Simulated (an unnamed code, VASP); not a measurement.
# Sr2H3I in two plane-wave programs, part 2 of 2

Aim: how closely do two programs agree when they are given the same cell, functional and k mesh? The cell is taken from a series of runs on this material, whose earlier steps may have relaxed, scaled, displaced or heated it; both programs get it as it stands.

VASP 6.6.1 and the unnamed code.

So far: Starting point; VASP: G0W0 gap, LDA.

### Step 3. The unnamed code: G0W0 gap, LDA

Level of this step: the unnamed code beside VASP: G0W0 on Kohn-Sham DFT, plane waves, LDA (unnamed code).

The unnamed code runs on its default PAW (the set named soft_2) files.

The same cell, functional (in two slightly different forms) and mesh now go to the unnamed code, which takes its cutoff from its data sets.

Input file input.yaml:

```yaml
crystal:
  lattice:
    - [8.4854575342, 0.0, 0.0]
    - [-4.242728767, 7.3486217874, 0.0]
    - [0.0, 0.0, 7.68274743]
  atoms:
    - { symbol: Sr, position: [0.333333335, 0.166666665, 0.67865529] }
    - { symbol: Sr, position: [0.166666665, 0.333333335, 0.32134471] }
    - { symbol: H, position: [0.0, 0.0, 0.5] }
    - { symbol: H, position: [0.333333335, 0.166666665, 0.3572515] }
    - { symbol: H, position: [0.166666665, 0.333333335, 0.6427485] }
    - { symbol: I, position: [0.0, 0.0, 0.0] }
    - { symbol: Sr, position: [0.333333335, 0.666666665, 0.67865529] }
    - { symbol: Sr, position: [0.166666665, 0.833333335, 0.32134471] }
    - { symbol: H, position: [0.0, 0.5, 0.5] }
    - { symbol: H, position: [0.333333335, 0.666666665, 0.3572515] }
    - { symbol: H, position: [0.166666665, 0.833333335, 0.6427485] }
    - { symbol: I, position: [0.0, 0.5, 0.0] }
    - { symbol: Sr, position: [0.833333335, 0.166666665, 0.67865529] }
    - { symbol: Sr, position: [0.666666665, 0.333333335, 0.32134471] }
    - { symbol: H, position: [0.5, 0.0, 0.5] }
    - { symbol: H, position: [0.833333335, 0.166666665, 0.3572515] }
    - { symbol: H, position: [0.666666665, 0.333333335, 0.6427485] }
    - { symbol: I, position: [0.5, 0.0, 0.0] }
    - { symbol: Sr, position: [0.833333335, 0.666666665, 0.67865529] }
    - { symbol: Sr, position: [0.666666665, 0.833333335, 0.32134471] }
    - { symbol: H, position: [0.5, 0.5, 0.5] }
    - { symbol: H, position: [0.833333335, 0.666666665, 0.3572515] }
    - { symbol: H, position: [0.666666665, 0.833333335, 0.6427485] }
    - { symbol: I, position: [0.5, 0.5, 0.0] }
kpoints:
  mp_grid: { grid: [3, 3, 2] }
hamiltonian:
  xc: lda
scf:
  occupations: { method: fixed }
gw:
  n_empty_bands: 504
  ecut_chi: 60.0
  qp_bands: [v1, c1]
  qp_kpoints: band_edges
  screening: { model: contour_deformation }
```

Run with:

```
dft run input.yaml --threads 16 --pin off --max-ram 36864MiB --backend cpu --events-out ev --progress --plain --runs-dir out
```

Numbers of over 12 decimals in the logs are rounded to 6 here.

Output:

```text
Engine: dft, aarch64-unknown-linux-gnu
Pseudopotentials: kind: paw
Pseudopotential: Sr, paw, valence charge 10, recommended cutoff 420 eV (normal), Sr.paw
Pseudopotential: H, paw, valence charge 1, recommended cutoff 420 eV (normal), H.paw
Pseudopotential: I, paw, valence charge 17, recommended cutoff 420 eV (normal), I.paw
Functional definition: SPW92
  exchange = slater_x
  correlation = pw_c
Crystal: 24 atoms, lattice volume = 479.069 Å³
Basis set: ecut = 420 eV, 9391 PW (Γ)
Bands: 104, of which v1, the nominal top of the filled ones, is band 80 counted from 1 (79 counted from 0)
Symmetry: 48 space group operations
Space group: P-3m1 (ITA 164), of the structure as read, at distance tolerance 7.8e-5 Å
k-points: 6 of 18
Non-local potential: Sr, projectors of the file, l = 0: 3, l = 1: 2, l = 2: 2
Non-local potential: H, projectors of the file, l = 0: 2, l = 1: 1
Non-local potential: I, projectors of the file, l = 0: 2, l = 1: 2, l = 2: 2, l = 3: 2
PAW form: soft (Blöchl's): semilocal exchange-correlation on the pseudo side does not see the compensation charge
PAW frozen core: Sr, regenerated for the run's functional, and the local potential with it (the file was generated under x = pbe(κ = 0.804, μ = 0.219515), c = pbe(β = 0.066725))
PAW frozen core: I, regenerated for the run's functional, and the local potential with it (the file was generated under x = pbe(κ = 0.804, μ = 0.219515), c = pbe(β = 0.066725))
PAW one-centre angular grid: Sr, 110 points (default); XC on 64 Gauss nodes
PAW one-centre angular grid: H, 110 points (default); XC on 64 Gauss nodes
PAW one-centre angular grid: I, 590 points (default); XC on 64 Gauss nodes
Initial density: superposition of atomic densities (neutral atoms: chi_scale 0, normalization atom), corrected by the library's trained network
Initial wavefunctions: pseudopotential atomic-orbital guess
Functional: x = slater, c = lda
SCF iter   1: F=—  HF=-57187.585000 eV  |F-HF|=—  |Δ(HF+E_count)|=         —  Δρ=9.08e-3  dr2=3.24e-1  ethr=1.77e-3  ⟨swp⟩=6.7  Hψ=2357  notcnv=0  defer=124
preconditioner: auto → Resta (q_TF=auto, 2.273 Å⁻¹)  ε∞=3.9  [insulator: Δε(μ)=1.531 eV  Ē_g=6.853 eV  n_scr=94 (ndim 8)  ℏωp=11.8 eV  f_vac=0.000  ε∞_Penn≈3.9]
SCF iter   2: F=—  HF=-57187.498994 eV  |F-HF|=—  |Δ(HF+E_count)|=   8.60e-2  Δρ=4.02e-3  dr2=6.57e-2  ethr=2.03e-4  ⟨swp⟩=2.5  Hψ=856  notcnv=0  defer=127
SCF iter   3: F=—  HF=-57187.479510 eV  |F-HF|=—  |Δ(HF+E_count)|=   1.95e-2  Δρ=4.71e-4  dr2=7.64e-4  ethr=4.11e-5  ⟨swp⟩=2.8  Hψ=896  notcnv=0  defer=129
SCF iter   4: F=—  HF=-57187.479716 eV  |F-HF|=—  |Δ(HF+E_count)|=   2.06e-4  Δρ=7.69e-5  dr2=2.42e-5  ethr=4.78e-7  ⟨swp⟩=3.0  Hψ=965  notcnv=0  defer=129
SCF iter   5: F=—  HF=-57187.479712 eV  |F-HF|=—  |Δ(HF+E_count)|=   4.12e-6  Δρ=2.27e-5  dr2=2.20e-6  ethr=1.51e-8  ⟨swp⟩=2.0  Hψ=1041  notcnv=0  defer=129
SCF iter   6: F=—  HF=-57187.479713 eV  |F-HF|=—  |Δ(HF+E_count)|=   5.27e-7  Δρ=5.04e-6  dr2=1.23e-7  ethr=1.38e-9  ⟨swp⟩=2.2  Hψ=847  notcnv=0  defer=129
SCF iter   7: F=-57187.479713 eV  HF=-57187.479713 eV  |F-HF|=2.57e-9  |Δ(HF+E_count)|=   2.45e-8  Δρ=1.19e-6  dr2=1.30e-8  ethr=6.25e-11  ⟨swp⟩=23.5  Hψ=4912  notcnv=0
SCF 1 converged in 7 iterations: F = -57187.479713 eV  dr2 = 1.30e-8
  greatest PAW one-centre occupation: 1.000 electrons in one spin orbital (limit 2), on the I atom at site 23 (counted from 0), in its partial waves of l = 2
NSCF: frozen V_eff on 6 k-points
G₀W₀ screening: q 1/6
[... further progress lines ...]
NSCF: frozen V_eff on 1 k-points
NSCF: frozen V_eff on 1 k-points
SCF converged after 7 iterations
Free energy (F): -57187.479713 eV
Harris-Foulkes:  -57187.479713 eV  (|F-HF|=2.57e-9)
Internal energy: -57187.479713 eV  (E = F + TS)
E sigma→0 (E₀):  -57187.479713 eV
Fermi energy:    7.055890 eV
--- Per-component energies (eV) ---
  E_band       = -2358.263444
  E_kinetic    = 2874.513962
  E_local      = -13655.605535  (includes V_loc(G=0)·N_el)
  E_nonlocal   = 1320.515498
  E_hartree    = 5543.373694
  E_xc         = -1987.698473
  E_vxc        = -1947.464575  (∫ρ·V_xc dr)
  E_paw        = -39423.960721  (= ΣΔE_a)
  E_vpaw       = -2036.958448  (= ΣTr[D̂ρ^β])
  E_aug_tail   = -0.013037  (compensation charges beyond the density's cutoff)
  E_ewald      = -11864.083046
  E_core_change = 5.477944  (= ΣΔE_core)
  E_smearing   = -0.000000  (= −TS)
  E_closure    = 0.000000  (closes the sum)
  Σ components = -57187.479713   (vs F -57187.479713, Δ=0.00e0)
--- Band table (eV; the first three rows and the last of 6) ---
  k-point 0: bands = [... 76 lower, 4.5435, 4.5659, 4.5659, 6.9414, 9.3526, 9.3526, 9.3526, 9.6308, ... 20 higher]
  k-point 1: bands = [... 76 lower, 4.5733, 4.5733, 4.5733, 7.0559, 8.9493, 8.9493, 8.9493, 9.3795, ... 20 higher]
  k-point 2: bands = [... 76 lower, 4.6502, 4.6502, 5.1215, 6.2126, 9.0940, 9.0940, 9.7089, 9.7505, ... 20 higher]
  k-point 5: bands = [... 76 lower, 4.3886, 5.2910, 5.2910, 5.2910, 8.8095, 8.8095, 8.8095, 9.8560, ... 20 higher]
--- G₀W₀: contour deformation, 6 samples at zero and on the imaginary axis and 1 off it, 18 q-points, 504 empty bands' worth ---
  eigenvalues of the whole cell's RPA ε∞ on this k-mesh (on a slab, of 1 + 4πα/V) = 4.3936, 4.7091, 4.7091; static W/v taken at q = 0 is 0.219675
  bands read: the sum over 584 bands ends inside a degenerate multiplet in 3 slots, whose members it reads at an even weight; the widest, k=1: bands 584 to 586 (counted from 1) at 1/3 each
  gw.qp_kpoints: band_edges: 6 of 6 stored k-points solved, in 1 pass; an edge of the gap read off the rows below is read off those points alone
    ik  band        ε_KS         Σx   Σc(E_QP)       V_xc       Z   E_QP_lin       E_QP  E_QP is
     0    80      6.9414   -13.2148     1.6256   -10.8875  0.7727     6.2333     6.2396  root
     0    81      9.3526    -5.5378    -3.9363   -10.4669  0.8021    10.3616    10.3453  root
     1    80      7.0559   -13.4630     1.6856   -11.0526  0.7729     6.3244     6.3311  root
     1    81      8.9493    -5.2617    -3.7293    -9.9017  0.8104     9.8719     9.8600  root
     2    80      6.2126   -13.3339     1.7047   -10.9741  0.7693     5.5511     5.5574  root
     2    81      9.0940    -5.6016    -3.8781   -10.4551  0.8041    10.0841    10.0694  root
     3    80      6.1095   -13.0486     1.6867   -10.7059  0.7683     5.4471     5.4536  root
     3    81      8.9802    -5.7550    -3.8967   -10.6281  0.8034     9.9715     9.9565  root
     4    80      5.4221   -13.7060     2.0346   -10.9706  0.7606     4.7124     4.7214  root
     4    81      8.9219    -5.4310    -3.8621   -10.2504  0.8056     9.8931     9.8793  root
     5    80      5.2910   -13.4211     2.0659   -10.6483  0.7571     4.5743     4.5841  root
     5    81      8.8095    -5.7368    -3.8917   -10.6273  0.8040     9.8235     9.8082  root
```

Wall time 73 s (16 threads of Arm Neoverse V2, shared host); peak memory 6.7 GiB.

### Step 4. Differences

Known differences besides the potentials themselves: the two LDA forms differ slightly; fixed occupations in the unnamed code, narrow Gaussian smearing in VASP; the data sets hold 160 valence electrons in the unnamed code (on its default PAW (the set named soft_2) files) and 120 in VASP; the cutoff is 420 eV in the unnamed code and 320 eV in VASP (PREC = Accurate, projectors in real space); VASP's log shows a relativistic correction to its local exchange, the unnamed code's none; the unnamed code integrates over frequency by contour deformation, VASP on a grid of NOMEGA points; the unnamed code's G0W0 levels solve the quasiparticle equation, VASP's are linearised. Total energies have different zeros and are not compared.

The two programs side by side:

```tsv
quantity	unnamed code	VASP	difference
G0W0 gap on the mesh (eV)	3.48	3.44	+0.04
Kohn-Sham gap under it (eV)	1.75	1.73	+0.03
```

### Step 5. What came out

* difference in G0W0 gap on the mesh (G0W0 gap, LDA): 0.042 eV

**Reading.** The difference in G0W0 gap on the mesh is 0.042 eV (G0W0 gap, LDA). The data sets hold unlike numbers of valence electrons (160 in the unnamed code and 120 in VASP), so part of the differences comes from the potentials. Such differences can come from data sets, numerical settings and the points named under the comparisons, not from the functional's error against experiment.

[Lines on the potential files, build, host, timing and source positions are cut from VASP's logs without a mark.]

[Logs are printed without paths, hosts, clocks, repeated set-up lines and the standing remarks that a program may print on its own settings, such as how far it seeks lower states.]

[Hosts, paths, dates, database ids (printed as entryN), source tags and the programs' standing remarks are cut or masked in the printed files.]
